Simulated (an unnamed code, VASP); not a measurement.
# Cross-check of Mo2N between VASP and the unnamed code

Wanted: the spread between two codes on one cell, functional and k mesh. The cell is taken from a series of runs on this material, whose earlier steps may have relaxed, scaled, displaced or heated it; both programs get it as it stands.

Method: plane waves, with VASP 6.6.1 beside it; PBE, in the unnamed code.

## Step 1: The structure

The cell holds 3 atoms: 1 N and 2 Mo. Cell: a = 2.801 Å, b = 2.738 Å, c = 28.600 Å, α = 90.0°, β = 90.0°, γ = 120.8°. Vacuum lies along c.

Coordinates:

```
N Mo
1.0
     2.80115    0.00000    0.00000
    -1.40057    2.35309    0.00000
     0.00000    0.00000   28.60000
N Mo
1 2
Direct
  0.00000 0.00000 0.34965
  0.33728 0.67456 0.39955
  0.66272 0.32544 0.29975
```

## Step 2: VASP: zone-centre phonons, PBE

Second derivatives magnify differences that forces hide, and they need a tight electronic threshold.

Lines of VASP's logs that name or quote its potential files are left out.

Input file INCAR:

```
SYSTEM = Mo2N
PREC = Accurate
ENCUT = 600
EDIFF = 1E-08
NELM = 120
ISMEAR = 1
SIGMA = 0.2
LREAL = .FALSE.
ALGO = Normal
GGA = PE
NBANDS = 22
LASPH = .TRUE.
LORBIT = 11
LWAVE = .FALSE.
LCHARG = .FALSE.
ISIF = 2
LDIPOL = .TRUE.
IDIPOL = 3
DIPOL = 0.5 0.5 0.35
LVHAR = .TRUE.
IBRION = 8
GGA_COMPAT = .FALSE.
NELMDL = -8
KPAR = 2
```

Input file POSCAR:

```
Mo2N
1.0
    2.8011454422      0.0000000000      0.0000000000
   -1.4005727211      2.3530872193      0.0000000000
    0.0000000000      0.0000000000     28.6000000000
N Mo
1 2
Direct
    0.0000000000      0.0000000000      0.3496503497
    0.3372819916      0.6745639832      0.3995461755
    0.6627180084      0.3254360168      0.2997545239
```

Input file KPOINTS:

```
Automatic mesh
0
Gamma
18 18 1
0 0 0
```

The projector-augmented-wave data sets are N and Mo_sv (PBE family, release 64).

The run is started by

```bash
$ mpirun -np 2 vasp_std
```

Numbers of over 12 decimals in the logs are rounded to 6 here.

The program printed:

```text
[banner, memory and clock lines left out]
running    2 mpi-ranks, on    1 nodes
 distrk:  each k-point on    1 cores,    2 groups
 distr:  one band on    1 cores,    1 groups

 POSCAR found type information on POSCAR N Mo
 POSCAR found :  2 types and       3 ions
 LDA part: xc-table for (Slater+PW92), standard interpolation
 POSCAR, INCAR and KPOINTS ok, starting setup
 FFT: planning ... GRIDC
 FFT: planning ... GRID_SOFT
 FFT: planning ... GRID
 WAVECAR not read
 entering main loop
       N       E                     dE             d eps       ncg     rms          rms(c)
DAV:   1     0.321513366748E+03    0.32151E+03   -0.19840E+04  5268   0.135E+03
DAV:   2    -0.118559504360E+02   -0.33337E+03   -0.32107E+03  5050   0.362E+02
DAV:   3    -0.310276386504E+02   -0.19172E+02   -0.18304E+02  5140   0.784E+01
DAV:   4    -0.316811548647E+02   -0.65352E+00   -0.63184E+00  4968   0.130E+01
DAV:   5    -0.317028977886E+02   -0.21743E-01   -0.21674E-01  5154   0.195E+00
DAV:   6    -0.317034926922E+02   -0.59490E-03   -0.59464E-03  5168   0.271E-01
DAV:   7    -0.317035029471E+02   -0.10255E-04   -0.10254E-04  5166   0.334E-02
DAV:   8    -0.317035032065E+02   -0.25939E-06   -0.25923E-06  5194   0.479E-03    0.294E+01
DAV:   9    -0.285357187950E+02    0.31678E+01   -0.21590E+01  4718   0.317E+01    0.845E+00
DAV:  10    -0.281828386782E+02    0.35288E+00   -0.39591E+00  4636   0.128E+01    0.678E+00
DAV:  11    -0.280070474066E+02    0.17579E+00   -0.90584E-01  4678   0.701E+00    0.553E-01
DAV:  12    -0.280051932268E+02    0.18542E-02   -0.40524E-02  4526   0.166E+00    0.253E-01
DAV:  13    -0.280042999369E+02    0.89329E-03   -0.31665E-03  5226   0.428E-01    0.821E-02
DAV:  14    -0.280040747638E+02    0.22517E-03   -0.53821E-04  4986   0.166E-01    0.487E-02
[...]
DAV:  22    -0.280042503341E+02   -0.13040E-04   -0.73057E-07  3534   0.208E-03    0.407E-04
DAV:  23    -0.280042559390E+02   -0.56049E-05   -0.21228E-07  3786   0.146E-03    0.378E-04
DAV:  24    -0.280042587739E+02   -0.28349E-05   -0.96672E-08  3458   0.780E-04    0.113E-04
DAV:  25    -0.280042598527E+02   -0.10788E-05   -0.39095E-08  3130   0.412E-04    0.555E-05
DAV:  26    -0.280042600141E+02   -0.16139E-06   -0.33401E-09  2850   0.174E-04    0.234E-05
DAV:  27    -0.280042600538E+02   -0.39731E-07   -0.33559E-10  2560   0.799E-05    0.551E-06
DAV:  28    -0.280042600663E+02   -0.12431E-07   -0.43021E-11  2548   0.469E-05    0.309E-06
DAV:  29    -0.280042600715E+02   -0.52128E-08    0.16122E-10  2320   0.296E-05
   1 F= -.28004260E+02 E0= -.28003693E+02  d E =-.170157E-02
 Linear response reoptimize wavefunctions to high precision
DAV:   1    -0.280042600723E+02   -0.78990E-09    0.23600E-10  2446   0.164E-05
DAV:   2    -0.280042600723E+02   -0.14552E-10    0.25132E-10  2158   0.664E-06
 Linear response DOF=           6
 Linear response progress:
  Degree of freedom:   1/  6
       N       E                     dE             d eps       ncg     rms          rms(c)
RMM:   1    -0.238071746927E+00   -0.23807E+00    0.31671E-02  8477   0.230E+00
RMM:   2    -0.224050122211E+00    0.14022E-01   -0.18624E-02  6339   0.582E-01    0.249E-01
RMM:   3    -0.225246389011E+00   -0.11963E-02   -0.30193E-03  6885   0.200E-01    0.132E-01
RMM:   4    -0.226801467218E+00   -0.15551E-02   -0.69256E-04  6603   0.128E-01    0.266E-02
RMM:   5    -0.226843435513E+00   -0.41968E-04   -0.58867E-05  7526   0.332E-02    0.604E-03
RMM:   6    -0.226803751804E+00    0.39684E-04   -0.46769E-06  7260   0.783E-03    0.191E-03
RMM:   7    -0.226800559723E+00    0.31921E-05   -0.42377E-07  7079   0.258E-03    0.456E-04
RMM:   8    -0.226806561692E+00   -0.60020E-05   -0.34668E-07  7694   0.926E-04    0.156E-04
RMM:   9    -0.226806771808E+00   -0.21012E-06    0.51023E-08  7449   0.239E-04    0.502E-05
RMM:  10    -0.226806373767E+00    0.39804E-06   -0.17853E-08  7594   0.845E-05    0.132E-05
RMM:  11    -0.226806317439E+00    0.56328E-07   -0.10583E-08  7303   0.293E-05    0.421E-06
RMM:  12    -0.226806318999E+00   -0.15603E-08   -0.15412E-08  7228   0.955E-06    0.168E-06
 first order change of Fermi-energy   0.53131E-02
 force on displaced ion       1 direction 1 :  -4.076   0.000   0.000
 Linear response progress:
  Degree of freedom:   2/  6
       N       E                     dE             d eps       ncg     rms          rms(c)
[...]
RMM:   6    -0.270694741302E+00    0.45544E-03   -0.75817E-04  5779   0.160E-01    0.177E-02
RMM:   7    -0.270663177481E+00    0.31564E-04   -0.97910E-05  7264   0.439E-02    0.925E-03
RMM:   8    -0.270638025238E+00    0.25152E-04   -0.12293E-05  6690   0.115E-02    0.346E-03
RMM:   9    -0.270662826542E+00   -0.24801E-04    0.45303E-07  7499   0.448E-03    0.198E-03
RMM:  10    -0.270680149700E+00   -0.17323E-04   -0.17843E-06  6421   0.318E-03    0.914E-04
RMM:  11    -0.270685975956E+00   -0.58263E-05   -0.17412E-06  6821   0.195E-03    0.523E-04
RMM:  12    -0.270686078176E+00   -0.10222E-06   -0.10809E-06  6697   0.124E-03    0.294E-04
RMM:  13    -0.270684040837E+00    0.20373E-05   -0.67235E-07  6735   0.898E-04    0.250E-04
RMM:  14    -0.270679818104E+00    0.42227E-05   -0.58054E-07  7442   0.628E-04    0.127E-04
RMM:  15    -0.270678331914E+00    0.14862E-05   -0.24149E-07  7159   0.392E-04    0.448E-05
[...]
RMM:   5    -0.527674649976E+00    0.15091E-03   -0.37761E-04 15901   0.864E-02    0.534E-02
RMM:   6    -0.527585466882E+00    0.89183E-04   -0.15226E-04 14268   0.481E-02    0.768E-03
RMM:   7    -0.527710659887E+00   -0.12519E-03   -0.40922E-05 14783   0.227E-02    0.321E-03
RMM:   8    -0.527796054604E+00   -0.85395E-04   -0.26351E-05 14197   0.111E-02    0.103E-03
RMM:   9    -0.527809435739E+00   -0.13381E-04   -0.25106E-05 16162   0.535E-03    0.256E-04
RMM:  10    -0.527810122068E+00   -0.68633E-06   -0.29968E-05 15964   0.288E-03    0.162E-04
RMM:  11    -0.527811403211E+00   -0.12811E-05   -0.24972E-05 15451   0.182E-03    0.968E-05
RMM:  12    -0.527812419473E+00   -0.10163E-05   -0.18044E-05 15144   0.121E-03    0.292E-05
RMM:  13    -0.527812010681E+00    0.40879E-06   -0.11865E-05 15335   0.751E-04    0.454E-05
RMM:  14    -0.527812642509E+00   -0.63183E-06   -0.80645E-06 15093   0.511E-04    0.362E-05
[...]
RMM:  18    -0.527813881771E+00   -0.65306E-07   -0.15723E-06 15943   0.101E-04    0.668E-06
RMM:  19    -0.527813877451E+00    0.43200E-08   -0.10736E-06 15038   0.672E-05    0.969E-06
RMM:  20    -0.527813870460E+00    0.69914E-08   -0.73173E-07 12274   0.464E-05    0.120E-05
RMM:  21    -0.527813732155E+00    0.13831E-06   -0.52942E-07 13900   0.409E-05    0.188E-05
RMM:  22    -0.527813881818E+00   -0.14966E-06   -0.37352E-07 13739   0.318E-05    0.127E-05
RMM:  23    -0.527813879777E+00    0.20406E-08   -0.24212E-07 14878   0.171E-05    0.132E-05
RMM:  24    -0.527813901695E+00   -0.21917E-07   -0.17144E-07 14017   0.125E-05    0.124E-05
RMM:  25    -0.527813920191E+00   -0.18496E-07   -0.12171E-07 13611   0.925E-06    0.117E-05
 first order change of Fermi-energy  -0.32331E-02
 force on displaced ion       2 direction 1 :  -3.431   0.017   0.006
 Linear response progress:
  Degree of freedom:   5/  6
       N       E                     dE             d eps       ncg     rms          rms(c)
RMM:   1    -0.723694302291E+00   -0.72369E+00    0.37472E+00  4201   0.206E+01
RMM:   2    -0.525320202161E+00    0.19837E+00   -0.29687E-01  5851   0.378E+00    0.202E-01
RMM:   3    -0.523152019569E+00    0.21682E-02   -0.11549E-02  7797   0.623E-01    0.109E-01
[... 3 lines left out ...]
RMM:   7    -0.521312750842E+00   -0.83694E-04   -0.37249E-05  8469   0.219E-02    0.315E-03
RMM:   8    -0.521355529642E+00   -0.42779E-04   -0.10891E-05  8097   0.867E-03    0.206E-03
RMM:   9    -0.521401616197E+00   -0.46087E-04   -0.98515E-06  7687   0.549E-03    0.603E-04
RMM:  10    -0.521400016330E+00    0.15999E-05   -0.89803E-06  8078   0.274E-03    0.189E-04
RMM:  11    -0.521402983682E+00   -0.29674E-05   -0.71173E-06  9083   0.156E-03    0.108E-04
RMM:  12    -0.521404225416E+00   -0.12417E-05   -0.41545E-06  8331   0.907E-04    0.564E-05
RMM:  13    -0.521405236406E+00   -0.10110E-05   -0.27647E-06  8162   0.618E-04    0.171E-05
RMM:  14    -0.521405225614E+00    0.10792E-07   -0.19081E-06  9378   0.372E-04    0.201E-05
RMM:  15    -0.521405481596E+00   -0.25598E-06   -0.12801E-06  8196   0.247E-04    0.164E-05
RMM:  16    -0.521405900196E+00   -0.41860E-06   -0.71682E-07  7851   0.184E-04    0.557E-06
RMM:  17    -0.521405939612E+00   -0.39416E-07   -0.50254E-07  9418   0.114E-04    0.220E-06
RMM:  18    -0.521406037452E+00   -0.97840E-07   -0.32113E-07  8306   0.790E-05    0.194E-06
RMM:  19    -0.521406007014E+00    0.30439E-07   -0.23810E-07  8346   0.514E-05    0.213E-06
RMM:  20    -0.521406041651E+00   -0.34638E-07   -0.15720E-07  8138   0.370E-05    0.153E-06
RMM:  21    -0.521406129264E+00   -0.87613E-07   -0.11247E-07  8663   0.315E-05    0.317E-06
RMM:  22    -0.521406098259E+00    0.31005E-07   -0.83436E-08  7306   0.190E-05    0.876E-07
RMM:  23    -0.521406101580E+00   -0.33212E-08   -0.49236E-08  5871   0.127E-05    0.657E-07
 first order change of Fermi-energy  -0.52519E-01
 force on displaced ion       2 direction 2 :   0.000  -3.796  -0.360
 Linear response progress:
  Degree of freedom:   6/  6
       N       E                     dE             d eps       ncg     rms          rms(c)
RMM:   1    -0.125933827003E+01   -0.12593E+01    0.38152E+00  5229   0.206E+01
RMM:   2    -0.109599490753E+01    0.16334E+00   -0.94101E-01  5934   0.420E+00    0.232E+00
RMM:   3    -0.512380142234E+01   -0.40278E+01   -0.13514E+00  8149   0.670E+00    0.111E+01
RMM:   4    -0.803079027281E+00    0.43207E+01   -0.16164E+00  8475   0.532E+00    0.606E-01
RMM:   5    -0.790070839880E+00    0.13008E-01   -0.55819E-02  7956   0.110E+00    0.167E-01
RMM:   6    -0.791014252651E+00   -0.94341E-03   -0.68541E-03  8651   0.358E-01    0.682E-02
RMM:   7    -0.791477924669E+00   -0.46367E-03   -0.15079E-03  8348   0.143E-01    0.456E-02
RMM:   8    -0.791682185684E+00   -0.20426E-03   -0.57596E-04  8499   0.727E-02    0.167E-02
RMM:   9    -0.791787928272E+00   -0.10574E-03   -0.99099E-05  8423   0.341E-02    0.930E-03
RMM:  10    -0.791950635273E+00   -0.16271E-03   -0.82925E-05  7981   0.212E-02    0.404E-03
RMM:  11    -0.791984161191E+00   -0.33526E-04   -0.23109E-05  8739   0.113E-02    0.196E-03
RMM:  12    -0.792019348330E+00   -0.35187E-04   -0.30405E-05  7390   0.867E-03    0.119E-03
RMM:  13    -0.792024083098E+00   -0.47348E-05   -0.11224E-05  7993   0.493E-03    0.631E-04
RMM:  14    -0.792011781050E+00    0.12302E-04   -0.32287E-06  7575   0.330E-03    0.779E-04
[...]
RMM:  23    -0.791984277418E+00   -0.14426E-05   -0.12300E-07  7596   0.997E-05    0.116E-05
RMM:  24    -0.791984612325E+00   -0.33491E-06   -0.69597E-08  7653   0.582E-05    0.273E-06
RMM:  25    -0.791984771739E+00   -0.15941E-06   -0.63793E-08  7192   0.352E-05    0.212E-06
RMM:  26    -0.791984756744E+00    0.14995E-07   -0.32725E-08  7259   0.220E-05    0.202E-06
RMM:  27    -0.791984697648E+00    0.59095E-07   -0.23647E-08  7705   0.152E-05    0.101E-06
RMM:  28    -0.791984677086E+00    0.20562E-07   -0.18336E-08  7889   0.114E-05    0.528E-07
RMM:  29    -0.791984687745E+00   -0.10658E-07   -0.88063E-09  4998   0.713E-06    0.237E-07
RMM:  30    -0.791984686848E+00    0.89735E-09   -0.63024E-09  3297   0.517E-06    0.392E-07
 first order change of Fermi-energy  -0.38730E+00
 force on displaced ion       2 direction 3 :  -0.000  -0.351 -44.643
 Linear response finished
```

From OUTCAR (step 2):

```text
ion  position               nearest neighbor table
   1  0.000  0.000  0.350-   2 2.13   3 2.13   2 2.14   3 2.14   3 2.14   2 2.14
   2  0.337  0.675  0.400-   1 2.13   1 2.14   1 2.14   3 3.24   3 3.28   3 3.28
   3  0.663  0.325  0.300-   1 2.13   1 2.14   1 2.14   2 3.24   2 3.28   2 3.28

  LATTYP: Found a base centered orthorhombic cell.
 ALAT       =     2.8011454422
 B/A-ratio  =     1.6800892834
 C/A-ratio  =    10.2101088966

 Subroutine GETGRP returns: Found  4 space group operations
 (whereof  2 operations were pure point group operations)

The static configuration has the point symmetry C_1h.
 The point group associated with its full space group is C_2h.

 Found     91 irreducible k-points:

   k-points           NKPTS =     91   k-points in BZ     NKDIM =     91   number of bands    NBANDS=     22

   dimension x,y,z NGX =    24 NGY =   24 NGZ =  240
   dimension x,y,z NGXF=    48 NGYF=   48 NGZF=  480

   ENCUT  =  600.0 eV  44.10 Ry    6.64 a.u.   5.59  5.47 57.12*2*pi/ulx,y,z

   NELECT =      33.0000    total number of electrons

 k-points in reciprocal lattice and weights: Automatic mesh
   0.00000000  0.00000000  0.00000000       0.003
   0.05555556  0.00000000  0.00000000       0.012
   0.11111111  0.00000000  0.00000000       0.012
   0.16666667  0.00000000  0.00000000       0.012
   0.22222222 -0.00000000  0.00000000       0.012
   0.27777778 -0.00000000  0.00000000       0.012
   0.33333333  0.00000000  0.00000000       0.012
   0.38888889  0.00000000  0.00000000       0.012
   0.44444444 -0.00000000  0.00000000       0.012
[...]
0.11111111  0.44444444  0.00000000       0.006
   0.00000000  0.50000000  0.00000000       0.003

 dipolmoment           0.000000      0.000000     -0.000000 electrons x Angstroem

 average (electrostatic) potential at core
       1 -72.0263       2 -83.7391       3 -83.7391

  Total        0.6487108      2.4077766      0.0634198      0.0000000      0.0002642      0.0000000
  in kB        5.5134319     20.4638360      0.5390083      0.0000000      0.0022456      0.0000000
  external PRESSURE =       8.8387587 kB  Pullay stress =       0.0000000 kB

  energy-cutoff  :      600.00
  volume of cell :      188.51
      direct lattice vectors                 reciprocal lattice vectors
     2.801145442  0.000000000  0.000000000     0.356996815  0.212486811  0.000000000
    -1.400572721  2.353087219  0.000000000     0.000000000  0.424973623  0.000000000
     0.000000000  0.000000000 28.600000000     0.000000000  0.000000000  0.034965035

 POSITION                                       TOTAL-FORCE (eV/Angst)
 -----------------------------------------------------------------------------------
      0.00000      0.00000     10.00000         0.000000     -0.000000     -0.000000
      0.00000      1.58731     11.42702         0.000000      0.000093      0.044253
      1.40057      0.76578      8.57298         0.000000     -0.000093     -0.044253
 -----------------------------------------------------------------------------------
    total drift:                               -0.000000      0.000001     -0.000071

 Eigenvectors and eigenvalues of the dynamical matrix
 ----------------------------------------------------

   1 f  =   19.992893 THz   125.619051 2PiTHz  666.891124 cm-1    82.683924 meV
             X         Y         Z           dx          dy          dz
      0.000000  0.000000 10.000000    -0.000000   -0.006081   -0.523404
      0.000000  1.587308 11.427021    -0.000000    0.001228    0.602498
      1.400573  0.765779  8.572979     0.000000    0.001228    0.602498

   2 f  =    9.358937 THz    58.803934 2PiTHz  312.180526 cm-1    38.705435 meV
             X         Y         Z           dx          dy          dz
      0.000000  0.000000 10.000000     0.000000   -0.965674    0.000211
      0.000000  1.587308 11.427021    -0.000000    0.183603   -0.005156
      1.400573  0.765779  8.572979    -0.000000    0.183603   -0.005156

   3 f  =    8.736622 THz    54.893815 2PiTHz  291.422342 cm-1    36.131749 meV
             X         Y         Z           dx          dy          dz
      0.000000  0.000000 10.000000     0.965462    0.000000    0.000000
      0.000000  1.587308 11.427021    -0.184231   -0.000000    0.000000
      1.400573  0.765779  8.572979    -0.184231   -0.000000    0.000000

   4 f  =    5.895302 THz    37.041274 2PiTHz  196.646102 cm-1    24.380998 meV
             X         Y         Z           dx          dy          dz
      0.000000  0.000000 10.000000     0.000000   -0.000000   -0.000000
      0.000000  1.587308 11.427021    -0.000000    0.052248    0.705174
      1.400573  0.765779  8.572979     0.000000   -0.052248   -0.705174

   5 f  =    3.649431 THz    22.930054 2PiTHz  121.731928 cm-1    15.092829 meV
             X         Y         Z           dx          dy          dz
      0.000000  0.000000 10.000000     0.000000    0.000000   -0.000000
      0.000000  1.587308 11.427021    -0.000000    0.705174   -0.052248
      1.400573  0.765779  8.572979     0.000000   -0.705174    0.052248

   6 f  =    3.506693 THz    22.033199 2PiTHz  116.970672 cm-1    14.502508 meV
             X         Y         Z           dx          dy          dz
      0.000000  0.000000 10.000000     0.000000    0.000000   -0.000000
      0.000000  1.587308 11.427021    -0.707107   -0.000000   -0.000000
      1.400573  0.765779  8.572979     0.707107    0.000000    0.000000

   7 f/i=    0.002136 THz     0.013419 2PiTHz    0.071238 cm-1     0.008832 meV
             X         Y         Z           dx          dy          dz
      0.000000  0.000000 10.000000     0.260542    0.000000   -0.000000
      0.000000  1.587308 11.427021     0.682685    0.000000   -0.000000
      1.400573  0.765779  8.572979     0.682685    0.000000    0.000000

   8 f/i=    0.010827 THz     0.068029 2PiTHz    0.361155 cm-1     0.044778 meV
             X         Y         Z           dx          dy          dz
      0.000000  0.000000 10.000000    -0.000000    0.259661   -0.000037
      0.000000  1.587308 11.427021    -0.000000    0.682853   -0.000097
      1.400573  0.765779  8.572979    -0.000000    0.682853   -0.000097

   9 f/i=   18.855326 THz   118.471507 2PiTHz  628.945975 cm-1    77.979327 meV
             X         Y         Z           dx          dy          dz
      0.000000  0.000000 10.000000    -0.000000   -0.003485    0.852084
      0.000000  1.587308 11.427021    -0.000000    0.000738    0.370094
      1.400573  0.765779  8.572979    -0.000000    0.000738    0.370094

 ELASTIC MODULI CONTR FROM IONIC RELAXATION (kBar)
 Direction    XX          YY          ZZ          XY          YZ          ZX
 --------------------------------------------------------------------------------
 XX        -369.8295   -199.7853   -343.3424     -0.0000     53.5549      0.0000
 YY        -199.7853   -230.3152   -279.0873     -0.0000    -63.7330      0.0000
 ZZ        -343.3424   -279.0873   -390.3511     -0.0000    -21.1555      0.0000
 XY          -0.0000     -0.0000     -0.0000    -28.0814      0.0000     58.4708
 YZ          53.5549    -63.7330    -21.1555      0.0000    -77.9134     -0.0000
 ZX           0.0000      0.0000      0.0000     58.4708     -0.0000   -121.7469
 --------------------------------------------------------------------------------

 vacuum level on the upper side and lower side of the slab         3.471         3.471
```

This run has no spin polarisation, so a moment on Mo, if there is one, isn't seen. Its electron count is odd, so without a moment it is a metal by construction. Energies printed during the response cycles are not total energies of the cell.

## A fault in the set-up: the dipole correction in a response run

The input of VASP's phonon run in step 2 combines linear response (IBRION = 8) with the dipole correction (LDIPOL). VASP doesn't warn of that, but in this version the combination can spoil the modes that move atoms along the normal. The modes show it: a free slab can be moved in any direction at no cost, so three of them must be zero, yet only two lie within 10 cm⁻¹ of zero.

The rerun leaves the dipole correction out. Changes to INCAR:

```diff
-LDIPOL = .TRUE.
-IDIPOL = 3
-DIPOL = 0.5 0.5 0.35
-LVHAR = .TRUE.
-KPAR = 2
+KPAR = 8
```

KPAR shares the k points among the ranks. Before and after:

| run | LDIPOL |
| --- | --- |
| first run | on |
| rerun | off |
| finite displacements | on |

The modes in cm⁻¹, with imaginary ones negative and each column sorted, so that a row need not be the same vibration throughout:

| no. | first run | rerun | finite displacements |
| --- | --- | --- | --- |
| 1 | -628.9 | -0.5 | -0.1 |
| 2 | -0.4 | -0.1 | 0.0 |
| 3 | -0.1 | 0.0 | 0.0 |
| 4 | 117.0 | 116.9 | 116.9 |
| 5 | 121.7 | 121.7 | 121.4 |
| 6 | 196.6 | 196.8 | 196.8 |
| 7 | 291.4 | 291.4 | 290.7 |
| 8 | 312.2 | 312.1 | 311.9 |
| 9 | 666.9 | 571.8 | 572.2 |

Finite displacements (IBRION = 6) are an independent check, and do work with the dipole correction. Row by row, the rerun and that check differ by at most 0.7 cm⁻¹. The first run was on 2 MPI ranks of Intel Xeon 6975P-C (Granite Rapids), shared host. The new runs used another build of VASP 6.6.1, on 8 MPI ranks of AMD EPYC (Zen 4) in a virtual machine, shared host.

Row by row, the first run and the rerun differ most at no. 1 (-628.9 against -0.5 cm⁻¹) and no. 9 (666.9 against 571.8 cm⁻¹). These values supersede the first ones. Other numbers and conclusions above still rest on the first settings, and may be off too.

[end of part 1 of 2]

[Lines on the potential files, build, host, timing and source positions are cut from VASP's logs without a mark.]

[Logs are printed without paths, hosts, clocks, repeated set-up lines and the standing remarks that a program may print on its own settings, such as how far it seeks lower states.]

[Hosts, paths, dates, database ids (printed as entryN), source tags and the programs' standing remarks are cut or masked in the printed files.]

[VASP runs that did not converge can be left out without a line of their own.]
